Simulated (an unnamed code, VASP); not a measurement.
**Two plane-wave programs on MgO**

Contents of INCAR:

```
PREC = Accurate ; ENCUT = 600
EDIFF = 1E-6 ; ISMEAR = 0
SIGMA = 0.05 ; LREAL = F
LASPH = T ; NELM = 120
ALGO = Normal ; ISIF = 2
LWAVE = F ; LCHARG = F
GGA = CA ; NBANDS = 15
GGA_COMPAT = F
```

Contents of KPOINTS:

```
regular mesh
0
Gamma
  9 9 8
```

POSCAR

```
MgO
1.0
    2.9820912170      0.0000000000      0.0000000000
   -1.4910456085      2.5825667503      0.0000000000
    0.0000000000      0.0000000000      2.5992896000
Mg O
1 1
Direct
    0.0000000000      0.0000000000      0.0000000000
    0.3333333333      0.6666666667      0.5000000000
```

Input for the unnamed code:

```yaml
crystal:
  lattice:
    - [2.982091217, 0.0, 0.0]
    - [-1.4910456085, 2.5825667503, 0.0]
    - [0.0, 0.0, 2.5992896]
  atoms:
    - { symbol: Mg, position: [0.0, 0.0, 0.0] }
    - { symbol: O, position: [0.3333333333, 0.6666666667, 0.5] }
basis:
  ecutwfc: 420
kpoints:
  mp_grid: { grid: [9, 9, 8] }
hamiltonian:
  xc: lda
scf:
  occupations: { method: gaussian, width: 0.05 }
output:
  forces: true
  stress: true
  eigenvalues: true
```

Change from the starting cell: strain +0.015 along x and y, -0.030 along z, atoms carried along.

Alike in both runs: task single point; functional LDA; k mesh 9 × 9 × 8; occupations gaussian, width 0.05 eV; no spin polarisation.

|  | VASP | unnamed code |
| --- | --- | --- |
| version | VASP 6.6.1 | unnamed code |
| potentials or method | VASP PAW LDA potentials, release 64 (Mg_sv, O), cutoff 600 eV | scalar-relativistic, plane waves, PAW |
| valence electrons in the cell | 16 | 16 |

```csv
,VASP,unnamed code,unnamed code less VASP
gap on the k mesh at the Fermi level (eV),2.66,2.63,-0.023
least direct gap on the mesh (eV),2.98,2.96,-0.022
```

LDA's correlation is that of Perdew and Zunger in VASP and of Perdew and Wang (1992) in the unnamed code.

Noted on VASP's run: the cutoff is short for stress, so the pressure is rough.

Follow-up:

There is a fault in the input of the VASP run above. ENCUT = 600 eV leaves little margin over the default cutoff (ENMAX) of the Mg_sv potential. An incomplete basis shows most in the stress, where it acts as a false pressure (Pulay stress), and so also in a relaxed cell. The usual choice for stresses is about 1.3 times the largest ENMAX.

The run was repeated with this line in the INCAR, all else as before:

```
ENCUT = 650
```

|  | first run | second run |
| --- | --- | --- |
| pressure (GPa) | -7.94 | -8.27 |
| gap on the k mesh (eV) | 2.66 | 2.65 |

With the change the pressure falls by 0.33 GPa. As far as this setting goes, the second run's values are the better ones. The other settings and the input cell are as before, and weren't tested.

Both runs used VASP 6.6.1, the later one in a build with local bug fixes that don't change this comparison.

The VASP run was started with:

```sh
cat potpaw_LDA.64/Mg_sv/POTCAR potpaw_LDA.64/O/POTCAR > POTCAR
mpirun -np 1 vasp_std > vasp.out
```
